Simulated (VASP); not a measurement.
# Si3Ge (P6/mmm) in VASP: settings compared

Aim: see how the results for Si3Ge move with the level of theory and the settings. Levels: HSE(alpha, omega), PBE, RPBE, vdW-DF2. Tasks: single point, relaxation of cell and atoms.

Program: VASP 6.6.1. These are calculated values, not measurements. Logs are shortened: lines on timing, memory, paths and dates and some standing lists are left out, and cuts for length are marked.

## Step 1: The structure

The structure is hexagonal, space group P6/mmm (No. 191). Conventional cell: a = 2.715 Å, b = 2.715 Å, c = 10.111 Å, α = 90.00°, β = 90.00°, γ = 120.00°. Si (site symmetry 6/mmm) has 8 Si at 2.46 to 2.72 Å as nearest neighbours. Si (site symmetry 6mm) is surrounded by 7 Si at 2.46 to 2.72 Å and 1 Ge at 2.59 Å. Ge (site symmetry 6/mmm) has 2 Si at 2.59 Å and 6 Ge at 2.71 to 2.72 Å as nearest neighbours.

The cell was built by a generator and needn't be a form met in nature.

## Step 2: Single point, HSE(alpha, omega)

File POSCAR:

```
Si3Ge
1.0
    2.7150000000      0.0000000000      0.0000000000
   -1.3575000000      2.3512600000      0.0000000000
    0.0000000000      0.0000000000     10.1106100000
Si Ge
3 1
Direct
    0.0000000000      0.0000000000      0.5000000000
    0.0000000000      0.0000000000      0.7435600000
    0.0000000000      0.0000000000      0.2564400000
    0.0000000000      0.0000000000      0.0000000000
```

File INCAR.step1:

```
ALGO = Normal
EDIFF = 1E-5
ENCUT = 520
GGA = PE
ISIF = 2
ISMEAR = -1
LASPH = True
LCHARG = False
LREAL = False
LWAVE = True
NELM = 80
PREC = Accurate
SIGMA = 0.05
```

File INCAR.step2:

```
AEXX = 0.25
ALGO = Normal
EDIFF = 1E-7
ENCUT = 520
GGA = PE
HFSCREEN = 0.1
ISIF = 2
ISMEAR = -1
ISTART = 1
LASPH = True
LCHARG = False
LHFCALC = True
LREAL = False
LWAVE = False
NELM = 80
PREC = Accurate
PRECFOCK = Fast
SIGMA = 0.05
```

File KPOINTS:

```
k-points
0
Gamma
  6 6 2
```

Potentials or basis: VASP PAW PBE potentials, release 64 (Si, Ge_d).

Started as:

```sh
> cat potpaw_PBE.64/Si/POTCAR potpaw_PBE.64/Ge_d/POTCAR > POTCAR
> cp INCAR.step1 INCAR
> mpirun -np 1 vasp_std > vasp.out
> cp INCAR.step2 INCAR
> mpirun -np 1 vasp_std > vasp.out
```

OUTCAR:

```text
AEXX = 0.25
   EDIFF = 1E-7
   ENCUT = 520
   GGA = PE
   HFSCREEN = 0.1
   ISIF = 2
   ISMEAR = -1
   ISTART = 1
   LASPH = True
   LHFCALC = True
   LREAL = False
   NELM = 80
   PREC = Accurate
   PRECFOCK = Fast

 ion  position               nearest neighbor table
   1  0.000  0.000  0.500-   2 2.46   3 2.46
   2  0.000  0.000  0.744-   1 2.46   4 2.59
   3  0.000  0.000  0.256-   1 2.46   4 2.59
   4  0.000  0.000  0.000-   2 2.59   3 2.59

  LATTYP: Found a hexagonal cell.
 ALAT       =     2.7150000000
 C/A-ratio  =     3.7239815838

  Lattice vectors:

 A1 = (   2.7150000000,   0.0000000000,   0.0000000000)
 A2 = (  -1.3575000000,   2.3512600000,   0.0000000000)
 A3 = (   0.0000000000,   0.0000000000,  10.1106100000)

Analysis of symmetry for initial positions (statically):
=====================================================================
 Subroutine PRICEL returns:
 Original cell was already a primitive cell.

 Routine SETGRP: Setting up the symmetry group for a
 hexagonal supercell.

 Subroutine GETGRP returns: Found 24 space group operations
 (whereof 24 operations were pure point group operations)
 out of a pool of 24 trial point group operations.

The static configuration has the point symmetry D_6h.

Analysis of symmetry for dynamics (positions and initial velocities):
=====================================================================
 Subroutine PRICEL returns:
 Original cell was already a primitive cell.

 Routine SETGRP: Setting up the symmetry group for a
 hexagonal supercell.

 Subroutine GETGRP returns: Found 24 space group operations
 (whereof 24 operations were pure point group operations)
 out of a pool of 24 trial point group operations.

The dynamic configuration has the point symmetry D_6h.

 Subroutine INISYM returns: Found 24 space group operations
 (whereof 24 operations are pure point group operations),
 and found     1 'primitive' translations

----------------------------------------------------------------------------------------

                                     Primitive cell

  volume of cell :      64.5428

  direct lattice vectors                    reciprocal lattice vectors
     2.715000000  0.000000000  0.000000000     0.368324125  0.212651940  0.000000000
    -1.357500000  2.351260000  0.000000000     0.000000000  0.425303880  0.000000000
     0.000000000  0.000000000 10.110610000     0.000000000  0.000000000  0.098906001

  length of vectors
     2.715000000  2.715000891 10.110610000     0.425304019  0.425303880  0.098906001

  position of ions in fractional coordinates (direct lattice)
     0.000000000  0.000000000  0.500000000
     0.000000000  0.000000000  0.743560000
     0.000000000  0.000000000  0.256440000
     0.000000000  0.000000000  0.000000000

  ion indices of the primitive-cell ions
   primitive index   ion index
                 1           1
                 2           2
                 3           3
                 4           4

----------------------------------------------------------------------------------------

 KPOINTS: k-points

Automatic generation of k-mesh.
 Grid dimensions read from file:
 generate k-points for:    6    6    2

 Generating k-lattice:

  Cartesian coordinates                     Fractional coordinates (reciprocal lattice)
     0.061387354  0.035441990  0.000000000     0.166666667  0.000000000  0.000000000
     0.000000000  0.070883980  0.000000000     0.000000000  0.166666667  0.000000000
     0.000000000  0.000000000  0.049453000     0.000000000  0.000000000  0.500000000

  Length of vectors
     0.070884003  0.070883980  0.049453000

  Shift w.r.t. Gamma in fractional coordinates (k-lattice)
     0.000000000  0.000000000  0.000000000

 Subroutine IBZKPT returns following result:
 ===========================================

 Found     14 irreducible k-points:

 Following reciprocal coordinates:
            Coordinates               Weight
  0.000000  0.000000  0.000000      1.000000
  0.166667  0.000000  0.000000      6.000000
  0.333333 -0.000000  0.000000      6.000000
  0.500000  0.000000  0.000000      3.000000
  0.166667  0.166667  0.000000      6.000000
  0.333333  0.166667  0.000000     12.000000
  0.333333  0.333333  0.000000      2.000000
  0.000000  0.000000  0.500000      1.000000
  0.166667  0.000000  0.500000      6.000000
  0.333333 -0.000000  0.500000      6.000000
  0.500000  0.000000  0.500000      3.000000
  0.166667  0.166667  0.500000      6.000000
  0.333333  0.166667  0.500000     12.000000
  0.333333  0.333333  0.500000      2.000000
   k-points           NKPTS =     14   k-points in BZ     NKDIM =     72   number of bands    NBANDS=     17
   number of dos      NEDOS =    301   number of ions     NIONS =      4
   total plane-waves  NPLWV =  32000
   dimension x,y,z NGX =    20 NGY =   20 NGZ =   80
   dimension x,y,z NGXF=    40 NGYF=   40 NGZF=  160
   ions per type =               3   1
   NGX,Y,Z   is equivalent  to a cutoff of  12.25, 12.25, 13.15 a.u.
   NGXF,Y,Z  is equivalent  to a cutoff of  24.49, 24.49, 26.31 a.u.
 SYSTEM =  unknown system
   PREC   = accura    normal or accurate (medium, high low for compatibility)
   ISTART =      1    job   : 0-new  1-cont  2-samecut
   ICHARG =      0    charge: 1-file 2-atom 10-const
   ISPIN  =      1    spin polarized calculation?
   LNONCOLLINEAR =      F non collinear calculations
   LSORBIT =      F    spin-orbit coupling
   LASPH  =      T    aspherical Exc in radial PAW
   ENCUT  =  520.0 eV  38.22 Ry    6.18 a.u.   5.05  5.05 18.80*2*pi/ulx,y,z
   NELM   =     80;   NELMIN=  2; NELMDL=  0     # of ELM steps
   EDIFF  = 0.1E-06   stopping-criterion for ELM
   LREAL  =      F    real-space projection
   EDIFFG = 0.1E-05   stopping-criterion for IOM
   NSW    =      0    number of steps for IOM
   IBRION =     -1    ionic relax: 0-MD 1-quasi-New 2-CG
   NFREE  =      0    steps in history (QN), initial steepest desc. (CG)
   ISIF   =      2    stress and relaxation
   ISYM   =      3    0-nonsym 1-usesym 2-fastsym
   POTIM  = 0.5000    time-step for ionic-motion
   TEBEG  =    0.0;   TEEND  =   0.0 temperature during run
   PSTRESS=    0.0 pullay stress
   NELECT =      26.0000    total number of electrons
   NUPDOWN=      -1.0000    fix difference up-down
   EMIN   =  10.00;   EMAX   =-10.00  energy-range for DOS
   EFERMI =   0.00;   METHOD = LEGACY
   ISMEAR =    -1;   SIGMA  =   0.05  broadening in eV -4-tet -1-fermi 0-gaus
   EFERMI_NEDOS =   21; number of points for ismear=-14 and -15
   IALGO  =     38    algorithm
   IMIX   =      1    mixing-type and parameters
     AMIX     =   0.40;   BMIX     =  1.00
     AMIX_MAG =   1.60;   BMIX_MAG =  1.00
  volume/ion in A,a.u.               =      16.14       108.89
  Fermi-wavevector in a.u.,A,eV,Ry     =   1.209066  2.284803 19.889548  1.461841
  Thomas-Fermi vector in A             =   2.344655
   LORBIT       =      0    0 simple, 1 ext, 2 COOP (PROOUT), +10 PAW based schemes
   GGA     = PE    functional components
   LHFCALC =     T    Hartree Fock is set to
   PRECFOCK=fast      Normal, Fast or Accurate (Low or Medium for compatibility)
   ENCUT4O =  -1.0   cutoff for four orbital integrals eV
   NKREDX  =     1    reduce k-point grid by
   NKREDY  =     1    reduce k-point grid by
   NKREDZ  =     1    reduce k-point grid by
   AEXX    =    0.2500 exact exchange contribution
   HFSCREEN=    0.1000 screening length (either q_TF or 0.3 A-1)
   HFSCREENC=   0.1000 screening length for correlation (either q_TF or 0.3 A-1)
   ENCUTFOCK=  -1.0 apply spherical cutoff to Coloumb kernel
   IVDW    =     0    specifies the selected vdW correction
   LEPSILON=     F    determine dielectric tensor
   LRPA    =     F    only Hartree local field effects (RPA)
 non-spin polarized calculation
  energy-cutoff  :      520.00
  volume of cell :       64.54
 maximum number of plane-waves:      1761
  NGX = 12; NGY = 12; NGZ = 48

 number of electron      25.9999986 magnetization

 Free energy of the ion-electron system (eV)
  ---------------------------------------------------
  ext. energy  EPLUGINS =         0.00000000
  ---------------------------------------------------
  free energy    TOTEN  =       -23.01921865 eV

  energy without entropy =      -23.00339234  energy(sigma->0) =      -23.01130549

 E-fermi :   8.8198     XC(G=0):  -8.8906

 val. band max:        8.6990100155   @ k =   0.1667   0.1667   0.0000
 cond. band min:       8.9173187384   @ k =   0.1667   0.1667   0.0000
 fundamental gap:      0.2183087228
 Fermi energy:         8.8198249937

 k-point     1 :       0.0000    0.0000    0.0000
  band No.  band energies     occupation
      1     -19.9663      2.00000
      2     -19.9663      2.00000
      3     -19.9331      2.00000
      4     -19.7763      2.00000
      5     -19.7763      2.00000
      6      -7.2340      2.00000
[... 9 lines left out ...]
     16      18.8778      0.00000
     17      20.1010      0.00000

 k-point     2 :       0.1667    0.0000    0.0000
  band No.  band energies     occupation
      1     -19.9835      2.00000
      2     -19.9187      2.00000
      3     -19.8952      2.00000
      4     -19.8043      2.00000
      5     -19.7823      2.00000
      6      -6.4183      2.00000
[... 9 lines left out ...]
     16      16.5745      0.00000
     17      17.7569      0.00000

 k-point     3 :       0.3333   -0.0000    0.0000
  band No.  band energies     occupation
      1     -20.0245      2.00000
      2     -19.8594      2.00000
      3     -19.8224      2.00000
      4     -19.8162      2.00000
      5     -19.7943      2.00000
      6      -3.9776      2.00000
[... 192 lines left out ...]
 k-point    13 :       0.3333    0.1667    0.5000
  band No.  band energies     occupation
      1     -19.9891      2.00000
      2     -19.8720      2.00000
      3     -19.8334      2.00000
      4     -19.8148      2.00000
      5     -19.7767      2.00000
      6      -1.2561      2.00000
[... 9 lines left out ...]
     16       9.4187      0.00001
     17       9.6302      0.00000

 k-point    14 :       0.3333    0.3333    0.5000
  band No.  band energies     occupation
      1     -19.8884      2.00000
      2     -19.8884      2.00000
      3     -19.8516      2.00000
      4     -19.8516      2.00000
      5     -19.7924      2.00000
      6       1.4940      2.00000
[... 9 lines left out ...]
     16       6.6651      2.00000
     17       6.6651      2.00000

------------------------ aborting loop because EDIFF is reached ----------------------------------------

  FORCE on cell =-STRESS in cart. coord.  units (eV):
  Direction    XX          YY          ZZ          XY          YZ          ZX
  --------------------------------------------------------------------------------------
  -------------------------------------------------------------------------------------
  Total       -3.7556878     -3.7556911      3.1283733      0.0000000      0.0000000      0.0000000
  in kB      -93.2292552    -93.2293368     77.6571245      0.0000000      0.0000000      0.0000000
  external PRESSURE =     -36.2671559 kB  Pullay stress =       0.0000000 kB

 VOLUME and BASIS-vectors are now :
 -----------------------------------------------------------------------------
  energy-cutoff  :      520.00
  volume of cell :       64.54
      direct lattice vectors                 reciprocal lattice vectors
     2.715000000  0.000000000  0.000000000     0.368324125  0.212651940  0.000000000
    -1.357500000  2.351260000  0.000000000     0.000000000  0.425303880  0.000000000
     0.000000000  0.000000000 10.110610000     0.000000000  0.000000000  0.098906001

 POSITION                                       TOTAL-FORCE (eV/Angst)
 -----------------------------------------------------------------------------------
      0.00000      0.00000      5.05530        -0.000000      0.000000      0.000000
      0.00000      0.00000      7.51785         0.000000      0.000000     -0.126997
      0.00000      0.00000      2.59276        -0.000000      0.000000      0.126997
      0.00000      0.00000      0.00000         0.000000      0.000000      0.000000
 -----------------------------------------------------------------------------------
    total drift:                                0.000000      0.000001      0.000000

  FREE ENERGIE OF THE ION-ELECTRON SYSTEM (eV)
  ---------------------------------------------------
  free  energy   TOTEN  =       -23.0192186467 eV

  energy  without entropy=      -23.0033923392  energy(sigma->0) =      -23.01130549
```

Run time: 30 min. Hardware: 1 thread of Intel Xeon Platinum 8488C (Sapphire Rapids), shared host; peak memory 0.28 GiB.

What came out:

- Free energy: -23.0192 eV
- Pressure: -3.6 GPa
- Largest force: 0.127 eV/Å

Forces on the atoms (eV/Å):
```
Si   0.000  0.000  0.000
Si   0.000  0.000 -0.127
Si   0.000  0.000  0.127
Ge   0.000  0.000  0.000
```

Caveat: the k mesh is coarse (spacing up to 0.45 Å⁻¹), so the values aren't converged, least of all with exact exchange; the bands computed are all filled at some k points, so no gap is given; the PAW data sets were made with another functional, which shifts forces and pressure a little.

## Step 3: Relaxation of cell and atoms, PBE

File INCAR:

```
SYSTEM = Si3Ge
ALGO = Normal
EDIFF = 1E-6
EDIFFG = -0.01
ENCUT = 600
GGA = PE
IBRION = 2
ISIF = 3
ISMEAR = 0
LASPH = .True.
LCHARG = .False.
LREAL = .False.
LWAVE = .False.
NELM = 80
NSW = 40
PREC = Accurate
SIGMA = 0.05
```

File KPOINTS:

```
k-points
0
Gamma
  11 11 3
  0 0 0
```

POSCAR is that of step 2.

Potentials or basis: VASP PAW PBE potentials, release 64 (Si, Ge_d).

Started as:

```sh
> cat potpaw_PBE.64/Si/POTCAR potpaw_PBE.64/Ge_d/POTCAR > POTCAR
> mpirun -np 1 vasp_std > vasp.out
```

OUTCAR:

```text
SYSTEM = Si3Ge
   EDIFF = 1E-6
   EDIFFG = -0.01
   ENCUT = 600
   GGA = PE
   IBRION = 2
   ISIF = 3
   ISMEAR = 0
   LASPH = .True.
   LREAL = .False.
   NELM = 80
   NSW = 40
   PREC = Accurate

 ion  position               nearest neighbor table
   1  0.000  0.000  0.500-   2 2.46   3 2.46
   2  0.000  0.000  0.744-   1 2.46   4 2.59
   3  0.000  0.000  0.256-   1 2.46   4 2.59
   4  0.000  0.000  0.000-   2 2.59   3 2.59

  LATTYP: Found a hexagonal cell.
 ALAT       =     2.7150000000
 C/A-ratio  =     3.7239815838

  Lattice vectors:

 A1 = (   2.7150000000,   0.0000000000,   0.0000000000)
 A2 = (  -1.3575000000,   2.3512600000,   0.0000000000)
 A3 = (   0.0000000000,   0.0000000000,  10.1106100000)

Analysis of symmetry for initial positions (statically):
=====================================================================
 Subroutine PRICEL returns:
 Original cell was already a primitive cell.

 Routine SETGRP: Setting up the symmetry group for a
 hexagonal supercell.

 Subroutine GETGRP returns: Found 24 space group operations
[... 175 lines left out ...]

  FORCE on cell =-STRESS in cart. coord.  units (eV):
  Direction    XX          YY          ZZ          XY          YZ          ZX
  --------------------------------------------------------------------------------------
  -------------------------------------------------------------------------------------
  Total       -0.6057373     -0.6057378      1.7350910      0.0000000      0.0000000      0.0000000
  in kB      -15.0365090    -15.0365221     43.0710027      0.0000000      0.0000000      0.0000000
  external PRESSURE =       4.3326572 kB  Pullay stress =       0.0000000 kB
[... 177 lines left out ...]
--------------------------------------- Ionic step        6  -------------------------------------------

 number of electron      26.0000011 magnetization

 Free energy of the ion-electron system (eV)
  ---------------------------------------------------
  ext. energy  EPLUGINS =         0.00000000
  ---------------------------------------------------
  free energy    TOTEN  =       -19.40666391 eV

  energy without entropy =      -19.40509176  energy(sigma->0) =      -19.40587783

 E-fermi :   8.4241     XC(G=0): -11.0074

 val. band max:        8.3526356376   @ k =   0.3636   0.1818   0.3333
 cond. band min:       8.4325830303   @ k =   0.2727  -0.0000   0.0000
 fundamental gap:      0.0799473927
 Fermi energy:         8.4240906351

 k-point     1 :       0.0000    0.0000    0.0000
  band No.  band energies     occupation
      1     -16.3170      2.00000
      2     -16.3170      2.00000
      3     -16.3053      2.00000
      4     -16.1426      2.00000
      5     -16.1426      2.00000
      6      -5.2439      2.00000
[... 457 lines left out ...]
      4     -16.1961      2.00000
      5     -16.1567      2.00000
      6      -3.5771      2.00000
[... 9 lines left out ...]
     16      12.9355      0.00000
     17      13.6786      0.00000

 [... further k-points ...]
[... 5 lines left out ...]
  --------------------------------------------------------------------------------------
  -------------------------------------------------------------------------------------
  Total        0.0060287      0.0060287      0.0390608      0.0000000      0.0000000      0.0000000
  in kB        0.1491197      0.1491198      0.9661712      0.0000000      0.0000000      0.0000000
  external PRESSURE =       0.4214703 kB  Pullay stress =       0.0000000 kB
[... 19 lines left out ...]
  FREE ENERGIE OF THE ION-ELECTRON SYSTEM (eV)
  ---------------------------------------------------
  free  energy   TOTEN  =       -19.4066639071 eV

  energy  without entropy=      -19.4050917586  energy(sigma->0) =      -19.40587783

 reached required accuracy - stopping structural energy minimisation
```

CONTCAR:

```text
Si3Ge
   1.00000000000000
     2.7025895651433238    0.0000000000000000    0.0000000000000000
    -1.3512947825716619    2.3405122340392985   -0.0000000000000000
     0.0000000000000000    0.0000000000000000   10.2401487440108934
  Si              Ge
     3     1
Direct
     0.0000000000000000    0.0000000000000000    0.5000000000000000
     0.0000000000000000    0.0000000000000000    0.7435171662846858
     0.0000000000000000    0.0000000000000000    0.2564828337153143
     0.0000000000000000    0.0000000000000000    0.0000000000000000

  0.00000000E+00  0.00000000E+00  0.00000000E+00
  0.00000000E+00  0.00000000E+00  0.00000000E+00
  0.00000000E+00  0.00000000E+00  0.00000000E+00
  0.00000000E+00  0.00000000E+00  0.00000000E+00
```

Run time: 1.7 min. Hardware: 1 thread of Intel Xeon Platinum 8259CL at 2.50GHz (Skylake/Cascade Lake), shared host; peak memory 0.23 GiB.

What came out:

```
Free energy                            : -19.4067 eV
Relaxed volume                         : 16.19 Å³/atom
Relaxed cell                           : a = 2.703 Å, b = 2.703 Å, c = 10.240 Å, α = 90.00°, β = 90.00°, γ = 120.00°
Space group after relaxing (to 0.05 Å) : P6/mmm (No. 191)
Energy gained by relaxing              : 3.5 meV/atom
Ionic steps                            : 6
Pressure after relaxing                : 0.0 GPa
Largest force after relaxing           : 0.010 eV/Å
```

Forces in eV/Å, atoms in the order of the input:
```
Si   0.000  0.000  0.000
Si   0.000  0.000 -0.010
Si   0.000  0.000  0.010
Ge   0.000  0.000  0.000
```

The path:
| step | energy change (eV) | largest force (eV/Å) | pressure (GPa) | volume (Å³) |
| --- | --- | --- | --- | --- |
| 1 | 0.0000 | 0.0076 | 0.43 | 64.54 |
| 2 | -0.0101 | 0.0017 | -0.22 | 64.93 |
| 3 | -0.0141 | 0.0148 | -0.05 | 64.80 |
| 4 | -0.0141 | 0.0148 | -0.01 | 64.79 |
| 5 | -0.0141 | 0.0149 | -0.01 | 64.79 |
| 6 | -0.0141 | 0.0097 | 0.04 | 64.77 |

Final structure:
```yaml
crystal:
  lattice:
    - [2.70259, 0.00000, 0.00000]
    - [-1.35129, 2.34051, 0.00000]
    - [0.00000, 0.00000, 10.24015]
  atoms:
    - { symbol: Si, position: [0.00000, 0.00000, 0.50000] }
    - { symbol: Si, position: [0.00000, 0.00000, 0.74352] }
    - { symbol: Si, position: [0.00000, 0.00000, 0.25648] }
    - { symbol: Ge, position: [0.00000, 0.00000, 0.00000] }
```

Caveat: the bands computed are all filled at some k points, so no gap is given.

(Part 1 of 2 ends here.)

Refining the calculation:

There is a warning in the output of the VASP runs behind these results:

```
Your highest band is occupied at some k-points! Unless you are
performing a calculation for an insulator or semiconductor, without
unoccupied bands, you have included TOO FEW BANDS!! Please increase
the parameter NBANDS in file INCAR to ensure that the highest band
is unoccupied at all k-points. It is always recommended to include
a few unoccupied bands to accelerate the convergence of
molecular-dynamics runs (even for insulators or semiconductors),
since the presence of unoccupied bands improves wavefunction
prediction and helps to suppress 'band-crossings'.
```

With so few bands the highest one wasn't always empty. A run without an empty band can't tell whether further states should be occupied, and if they should, its results are off.

Each run in the table below was done again with the change shown and all else as before. The warning no longer appears.

| run | change | quantity | first run | second run |
| --- | --- | --- | --- | --- |
| step 2: Si3Ge, HSE(alpha, omega), 6×6×2 mesh | NBANDS default → 24 | pressure (GPa) | -3.63 | -2.13 |
| step 3: Si3Ge, PBE, 11×11×3 mesh | NBANDS default → 24 | relaxed volume per atom (Å³) | 16.19 | 16.19 |

As far as this setting goes, the second runs' values are the better ones. The other settings and the input cells are as before, and weren't tested. What the text above works out from the first values needs another look.

All runs used VASP 6.6.1, the later ones in a build with local bug fixes. The second runs took 74 s to 13 min each on one core of an Intel Xeon, on a shared host.
